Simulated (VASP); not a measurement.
# SiC (P6_3mc) in VASP: dielectric tensor with r2SCAN

Aim: the dielectric tensor of SiC with r2SCAN.

Everything below comes from runs of VASP 6.6.1. Logs are shortened: lines on timing, memory, paths and dates and some standing lists are left out, and cuts for length are marked.

### 1 The cell of the first run

The structure is hexagonal, space group P6_3mc (No. 186). The conventional cell has a = 3.168 Å, b = 3.168 Å, c = 5.200 Å, α = 90.00°, β = 90.00°, γ = 120.00°. Within 2.6 Å of Si (site symmetry 3m) lie 4 C at 1.94 to 1.96 Å. Within 2.6 Å of C (site symmetry 3m) lie 4 Si at 1.94 to 1.96 Å.

### 2 Dielectric tensor, r2SCAN (strain +3.0%)

File INCAR:

```
SYSTEM = SiC
ALGO = Normal
EDIFF = 1E-8
ENCUT = 520
ISIF = 2
ISMEAR = 0
LASPH = .True.
LCALCEPS = .True.
LCHARG = .False.
LMIXTAU = .True.
LREAL = .False.
LWAVE = .False.
METAGGA = R2SCAN
NELM = 100
PREC = Accurate
SIGMA = 0.01
```

File KPOINTS:

```
k-points
0
Gamma
  9 9 4
  0 0 0
```

File POSCAR:

```
SiC
1.0
    3.1676169264      0.0000000000      0.0000000000
   -1.5838084632      2.7432367277      0.0000000000
    0.0000000000      0.0000000000      5.1995513337
Si C
2 2
Direct
    0.3333333333      0.6666666667     -0.0005020703
    0.6666666667      0.3333333333      0.4994979297
    0.3333333333      0.6666666667      0.3755020703
    0.6666666667      0.3333333333      0.8755020703
```

Potentials or basis: VASP PAW PBE potentials, release 64 (Si, C).

On the command line:

```bash
cat potpaw_PBE.64/Si/POTCAR potpaw_PBE.64/C/POTCAR > POTCAR
mpirun -np 1 vasp_std > vasp.out
```

OUTCAR:

```text
SYSTEM = SiC
   EDIFF = 1E-8
   ENCUT = 520
   ISIF = 2
   ISMEAR = 0
   LASPH = .True.
   LREAL = .False.
   METAGGA = R2SCAN
   NELM = 100
   PREC = Accurate

 ion  position               nearest neighbor table
   1  0.333  0.667  0.999-   4 1.94   4 1.94   4 1.94   3 1.96
   2  0.667  0.333  0.499-   3 1.94   3 1.94   3 1.94   4 1.96
   3  0.333  0.667  0.376-   2 1.94   2 1.94   2 1.94   1 1.96
   4  0.667  0.333  0.876-   1 1.94   1 1.94   1 1.94   2 1.96

  LATTYP: Found a hexagonal cell.
 ALAT       =     3.1676169264
 C/A-ratio  =     1.6414710031

  Lattice vectors:

 A1 = (   3.1676169264,   0.0000000000,   0.0000000000)
 A2 = (  -1.5838084632,   2.7432367277,   0.0000000000)
 A3 = (   0.0000000000,   0.0000000000,   5.1995513337)

Analysis of symmetry for initial positions (statically):
=====================================================================
 Subroutine PRICEL returns:
 Original cell was already a primitive cell.

 Routine SETGRP: Setting up the symmetry group for a
 hexagonal supercell.

 Subroutine GETGRP returns: Found 12 space group operations
 (whereof  6 operations were pure point group operations)
 out of a pool of 24 trial point group operations.

The static configuration has the point symmetry C_3v.
 The point group associated with its full space group is C_6v.

Analysis of symmetry for dynamics (positions and initial velocities):
=====================================================================
 Subroutine PRICEL returns:
 Original cell was already a primitive cell.

 Routine SETGRP: Setting up the symmetry group for a
 hexagonal supercell.

 Subroutine GETGRP returns: Found 12 space group operations
 (whereof  6 operations were pure point group operations)
 out of a pool of 24 trial point group operations.

The dynamic configuration has the point symmetry C_3v.
 The point group associated with its full space group is C_6v.

 Subroutine INISYM returns: Found 12 space group operations
 (whereof  6 operations are pure point group operations),
 and found     1 'primitive' translations

----------------------------------------------------------------------------------------

                                     Primitive cell

  volume of cell :      45.1816

  direct lattice vectors                    reciprocal lattice vectors
     3.167616926  0.000000000  0.000000000     0.315694739  0.182266443  0.000000000
    -1.583808463  2.743236728  0.000000000     0.000000000  0.364532886  0.000000000
     0.000000000  0.000000000  5.199551334     0.000000000  0.000000000  0.192324286

  length of vectors
     3.167616926  3.167616926  5.199551334     0.364532886  0.364532886  0.192324286

  position of ions in fractional coordinates (direct lattice)
     0.333333333  0.666666667  0.999497930
     0.666666667  0.333333333  0.499497930
     0.333333333  0.666666667  0.375502070
     0.666666667  0.333333333  0.875502070

  ion indices of the primitive-cell ions
   primitive index   ion index
                 1           1
                 2           2
                 3           3
                 4           4

----------------------------------------------------------------------------------------

 KPOINTS: k-points

Automatic generation of k-mesh.
 Grid dimensions read from file:
 generate k-points for:    9    9    4

 Generating k-lattice:

  Cartesian coordinates                     Fractional coordinates (reciprocal lattice)
     0.035077193  0.020251827  0.000000000     0.111111111 -0.000000000  0.000000000
     0.000000000  0.040503654  0.000000000     0.000000000  0.111111111  0.000000000
     0.000000000  0.000000000  0.048081072     0.000000000  0.000000000  0.250000000

  Length of vectors
     0.040503654  0.040503654  0.048081072

  Shift w.r.t. Gamma in fractional coordinates (k-lattice)
     0.000000000  0.000000000  0.000000000

[... 52 lines left out ...]
   EDIFFG = 0.1E-06   stopping-criterion for IOM
   NSW    =      0    number of steps for IOM
   IBRION =     -1    ionic relax: 0-MD 1-quasi-New 2-CG
   NFREE  =      0    steps in history (QN), initial steepest desc. (CG)
   ISIF   =      2    stress and relaxation
   ISYM   =      2    0-nonsym 1-usesym 2-fastsym
   POTIM  = 0.5000    time-step for ionic-motion
   TEBEG  =    0.0;   TEEND  =   0.0 temperature during run
   PSTRESS=    0.0 pullay stress
   NELECT =      16.0000    total number of electrons
   NUPDOWN=      -1.0000    fix difference up-down
   EMIN   =  10.00;   EMAX   =-10.00  energy-range for DOS
   EFERMI =   0.00;   METHOD = LEGACY
   ISMEAR =     0;   SIGMA  =   0.01  broadening in eV -4-tet -1-fermi 0-gaus
   EFERMI_NEDOS =   21; number of points for ismear=-14 and -15
   IALGO  =     38    algorithm
   IMIX   =      4    mixing-type and parameters
     AMIX     =   0.40;   BMIX     =  1.00
     AMIX_MAG =   1.60;   BMIX_MAG =  1.00
  volume/ion in A,a.u.               =      11.30        76.23
  Fermi-wavevector in a.u.,A,eV,Ry     =   1.158228  2.188734 18.252122  1.341493
  Thomas-Fermi vector in A             =   2.294833
   LORBIT       =      0    0 simple, 1 ext, 2 COOP (PROOUT), +10 PAW based schemes
   METAGGA = R2SCAN    functional components
   LHFCALC =     F    Hartree Fock is set to
   AEXX    =    0.0000 exact exchange contribution
   IVDW    =     0    specifies the selected vdW correction
   LEPSILON=     F    determine dielectric tensor
   LRPA    =     F    only Hartree local field effects (RPA)
   LRPA       =     F
 non-spin polarized calculation
 Gauss-broadening in eV      SIGMA  =   0.01
  energy-cutoff  :      520.00
  volume of cell :       45.18
 maximum number of plane-waves:      1236
 NGX is ok and might be reduce to    24
   NGX = 11   NGY = 11   NGZ = 19

 Total electronic dipole moment: p[elc]=(    -0.00000     0.00000    -0.11882 ) |e| Angst

 number of electron      16.0000000 magnetization

 Free energy of the ion-electron system (eV)
  ---------------------------------------------------
  ext. energy  EPLUGINS =         0.00000000
  ---------------------------------------------------
  free energy    TOTEN  =       -38.41613918 eV

  energy without entropy =      -38.41613918  energy(sigma->0) =      -38.41613918

 E-fermi :   7.2211     XC(G=0): -11.5362

 val. band max:        7.1702604257   @ k =   0.0000   0.0000   0.0000
 cond. band min:   10000.0000000000   @ k =   0.0000   0.0000   0.0000
 fundamental gap:   9992.8297395743
 Fermi energy:         7.2211232124

 k-point     1 :       0.0000    0.0000    0.0000
  band No.  band energies     occupation
      1      -8.4798      2.00000
      2      -5.1740      2.00000
      3      -1.3235      2.00000
      4       5.8310      2.00000
      5       5.8310      2.00000
      6       7.0707      2.00000
      7       7.1703      2.00000
      8       7.1703      2.00000
      9   10000.0000      0.00000
     10   10000.0000      0.00000
     11   10000.0000      0.00000
     12   10000.0000      0.00000
[... 331 lines left out ...]
 k-point    24 :       0.3333    0.3333    0.2500
  band No.  band energies     occupation
      1      -4.1601      2.00000
      2      -4.1601      2.00000
      3      -0.0152      2.00000
      4      -0.0152      2.00000
      5       1.0002      2.00000
      6       2.8449      2.00000
      7       4.3792      2.00000
      8       4.3792      2.00000
      9   10000.0000      0.00000
     10   10000.0000      0.00000
     11   10000.0000      0.00000
     12   10000.0000      0.00000

 [... further k-points ...]

------------------------ aborting loop because EDIFF is reached ----------------------------------------

            Ionic dipole moment: p[ion]=(     0.00000     0.00000    15.59865 ) |e| Angst

 Total electronic dipole moment: p[elc]=(    -0.00000    -0.00000    -0.10373 ) |e| Angst

 MACROSCOPIC STATIC DIELECTRIC TENSOR (including local field effects)
 ------------------------------------------------------
           6.720580     0.000000    -0.000000
           0.000000     6.720580     0.000000
           0.000000     0.000000     7.044726
 ------------------------------------------------------

 PIEZOELECTRIC TENSOR (including local field effects) (e Angst)
          XX          YY          ZZ          XY          YZ          ZX
  --------------------------------------------------------------------------------
  x     0.00000     0.00000    -0.00000     0.00000     0.00000     1.55188
  y    -0.00000     0.00000     0.00000     0.00000     1.55188     0.00000
  z     1.30983     1.30983    -2.30541     0.00000     0.00000     0.00000

 PIEZOELECTRIC TENSOR (including local field effects) (C/m^2)
          XX          YY          ZZ          XY          YZ          ZX
  --------------------------------------------------------------------------------
  x     0.00000     0.00000    -0.00000     0.00000     0.00000     0.55031
  y    -0.00000     0.00000     0.00000     0.00000     0.55031     0.00000
  z     0.46448     0.46448    -0.81752     0.00000     0.00000     0.00000

 BORN EFFECTIVE CHARGES (including local field effects) (in |e|, cummulative output)
 ---------------------------------------------------------------------------------
 ion    1
    1     2.58834     0.00000     0.00000
    2     0.00000     2.58834    -0.00000
    3     0.00000     0.00000     2.77071
 ion    2
    1     2.58834     0.00000     0.00000
    2     0.00000     2.58834     0.00000
    3    -0.00000     0.00000     2.77071
 ion    3
    1    -2.58834     0.00000     0.00000
    2     0.00000    -2.58834     0.00000
    3     0.00000     0.00000    -2.77071
 ion    4
    1    -2.58834     0.00000     0.00000
    2     0.00000    -2.58834     0.00000
    3     0.00000     0.00000    -2.77071

  FORCE on cell =-STRESS in cart. coord.  units (eV):
  Direction    XX          YY          ZZ          XY          YZ          ZX
  --------------------------------------------------------------------------------------
  -------------------------------------------------------------------------------------
  Total       -4.8591141     -4.8591141     -4.7428581      0.0000000      0.0000000      0.0000000
  in kB     -172.3081690   -172.3081690   -168.1856343      0.0000000      0.0000000      0.0000000
  external PRESSURE =    -170.9339908 kB  Pullay stress =       0.0000000 kB

 VOLUME and BASIS-vectors are now :
 -----------------------------------------------------------------------------
  energy-cutoff  :      520.00
  volume of cell :       45.18
      direct lattice vectors                 reciprocal lattice vectors
     3.167616926  0.000000000  0.000000000     0.315694739  0.182266443  0.000000000
    -1.583808463  2.743236728  0.000000000     0.000000000  0.364532886  0.000000000
     0.000000000  0.000000000  5.199551334     0.000000000  0.000000000  0.192324286

 POSITION                                       TOTAL-FORCE (eV/Angst)
 -----------------------------------------------------------------------------------
     -0.00000      1.82882      5.19694        -0.000000      0.000000      0.000000
      1.58381      0.91441      2.59717         0.000000     -0.000000      0.000000
     -0.00000      1.82882      1.95244         0.000000     -0.000000     -0.000000
      1.58381      0.91441      4.55222         0.000000      0.000000     -0.000000
 -----------------------------------------------------------------------------------
    total drift:                                0.000000      0.000000      0.000178

  FREE ENERGIE OF THE ION-ELECTRON SYSTEM (eV)
  ---------------------------------------------------
  free  energy   TOTEN  =       -38.4161391791 eV

  energy  without entropy=      -38.4161391791  energy(sigma->0) =      -38.41613918
```

Run time: 58 min. Hardware: 1 thread of Oxide Virtual Turin-like, shared host; peak memory 0.43 GiB.

What came out:

```
Band gap on the k mesh                  : 2.79 eV (least direct gap 4.30 eV)
Electronic dielectric tensor (diagonal) : 6.72, 6.72, 7.04
Born charges (mean of the diagonal)     : Si +2.65; C -2.65 e
```

Electronic dielectric tensor:
```
6.72 0.00 0.00
0.00 6.72 0.00
0.00 0.00 7.04
```

Born effective charge tensors (e):
atom 1, Si
```
2.59 0.00 0.00
0.00 2.59 0.00
0.00 0.00 2.77
```
atom 2, Si
```
2.59 0.00 0.00
0.00 2.59 0.00
0.00 0.00 2.77
```
atom 3, C
```
-2.59  0.00  0.00
 0.00 -2.59  0.00
 0.00  0.00 -2.77
```
atom 4, C
```
-2.59  0.00  0.00
 0.00 -2.59  0.00
 0.00  0.00 -2.77
```

Dipole moments of the cell (e·Å, modulo the quantum; the electronic one includes what the last applied field induces): ionic 0.000, 0.000, 15.599; electronic 0.000, 0.000, -0.104

Caveat: the cell differs from its parent crystal (strain +3.0%); the PAW data sets were made with another functional, which shifts forces and pressure a little. A k mesh can miss the band edges.

Where the log of VASP gives a gap of about 10000 eV, its empty bands hold a placeholder energy. The results here don't use that gap.

Checking the settings:

There is a warning in the output of the VASP run above:

```
One or more components of EFIELD_PEAD are too large for comfort. In
all probability, you are too near to the onset of Zener tunneling.
Possible SOLUTIONS:
) Choose a smaller electric field.
) Use a less dense grid of k-points.
```

The finite field is too strong for this gap and k mesh. Near the onset of Zener tunnelling the polarised state is no longer stable, and the response needn't be linear. A weaker field also needs a tight EDIFF, as the signal shrinks with it.

So the calculation was run again with this line in the INCAR, and nothing else changed:

```
EFIELD_PEAD = 0.002 0.002 0.002
```

The warning no longer appears.

|  | first run | second run |
| --- | --- | --- |
| electronic dielectric constant, mean of the diagonal | 6.83 | 6.97 |
| largest Born charge in size, mean of the diagonal (e) | 2.65 | 2.70 |

With the change the largest Born charge rises by 0.05 e and the dielectric constant rises by 0.14 (2.0 %). The weaker field's signal is nearer the noise of the electronic convergence, so the difference is a guide to the uncertainty rather than a correction.

Both runs used VASP 6.6.1, the later one in a build with local bug fixes that don't change this comparison. The second took 10 min on one core of an Intel Xeon 6975P-C, on a shared host.
